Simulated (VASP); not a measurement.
Crystal: Sb5Se.

```
Sb Se
1.0
     3.67783    0.00000    0.00000
     0.00000    3.67783    0.00000
     0.00000    0.00000   11.63199
Sb Se
5 1
Direct
  0.50000 0.50000 0.33019
  0.50000 0.50000 0.66981
  0.00000 0.00000 0.15101
  0.00000 0.00000 0.84899
  0.00000 0.00000 0.50000
  0.50000 0.50000 0.00000
```

The cell was generated, and may not be a known phase.

```yaml
Program: VASP 6.6.1
Task: relaxation of cell and atoms
Functional: PBE
Potentials_or_basis: VASP PAW PBE potentials, release 64 (Sb, Se)
Cutoff: 600 eV
k_mesh: 10 × 10 × 4
Occupations: gaussian, width 0.1 eV
Spin: no spin polarisation
```

At the start: pressure -0.1 GPa; volume 26.22 Å³/atom.

Task: How do energy, volume and symmetry change on relaxing?

Result: Over 10 steps the energy falls by 9.9 meV/atom and the volume is 26.20 Å³/atom (-0.1 %); space group P4/mmm (No. 123, to 0.1 Å) before and after.

Step by step:
| step | energy change (eV) | largest force (eV/Å) | pressure (GPa) | volume (Å³) |
| --- | --- | --- | --- | --- |
| 1 | 0.0000 | 0.2277 | -0.05 | 157.34 |
| 2 | -0.0137 | 0.2026 | 0.00 | 157.14 |
| 3 | -0.0452 | 0.1602 | 0.19 | 156.46 |
| 4 | -0.0201 | 0.0365 | 0.91 | 154.84 |
| 5 | -0.0506 | 0.0778 | 0.45 | 155.80 |
| 6 | -0.0519 | 0.1081 | 0.36 | 156.01 |
| 7 | -0.0545 | 0.0607 | -0.57 | 158.48 |
| 8 | -0.0555 | 0.0756 | -0.26 | 157.63 |
| 9 | -0.0594 | 0.0193 | -0.06 | 157.29 |
| 10 | -0.0596 | 0.0054 | 0.00 | 157.20 |

Final structure:
```yaml
crystal:
  lattice:
    - [3.74098, 0.00000, 0.00000]
    - [0.00000, 3.74098, 0.00000]
    - [0.00000, 0.00000, 11.23240]
  atoms:
    - { symbol: Sb, position: [0.50000, 0.50000, 0.32501] }
    - { symbol: Sb, position: [0.50000, 0.50000, 0.67499] }
    - { symbol: Sb, position: [0.00000, 0.00000, 0.15940] }
    - { symbol: Sb, position: [0.00000, 0.00000, 0.84060] }
    - { symbol: Sb, position: [0.00000, 0.00000, 0.50000] }
    - { symbol: Se, position: [0.50000, 0.50000, 0.00000] }
```

Caveat: the highest band isn't always empty, so the run may have too few bands.

The PBE cell relaxation behind this (6 atoms in its input) took 12 min of wall time on one MPI rank of Intel Xeon 6975P-C (Granite Rapids). Launch command: `mpirun -np 1 vasp_std > vasp.out`. The host was shared, so the time is rough.

A closer look at the VASP input:

There is a warning in the output of the VASP run above:

```
Your highest band is occupied at some k-points! Unless you are
performing a calculation for an insulator or semiconductor, without
unoccupied bands, you have included TOO FEW BANDS!! Please increase
the parameter NBANDS in file INCAR to ensure that the highest band
is unoccupied at all k-points. It is always recommended to include
a few unoccupied bands to accelerate the convergence of
molecular-dynamics runs (even for insulators or semiconductors),
since the presence of unoccupied bands improves wavefunction
prediction and helps to suppress 'band-crossings'.
```

With 19 bands the highest one wasn't always empty. A run without an empty band can't tell whether further states should be occupied, and if they should, its results are off.

The run was repeated with this line in the INCAR, and nothing else changed:

```
NBANDS = 27
```

The warning no longer appears.

|  | first run | second run |
| --- | --- | --- |
| relaxed volume per atom (Å³) | 26.20 | 26.18 |
| relaxed length of the first cell vector (Å) | 3.741 | 3.740 |
| relaxed length of the third cell vector (Å) | 11.232 | 11.230 |

Here the values hardly move, which could only be known by checking.

Both runs used VASP 6.6.1, the later one in a build with local bug fixes. The second took 24 min on one core of an Intel Xeon 6975P-C, on a shared host.
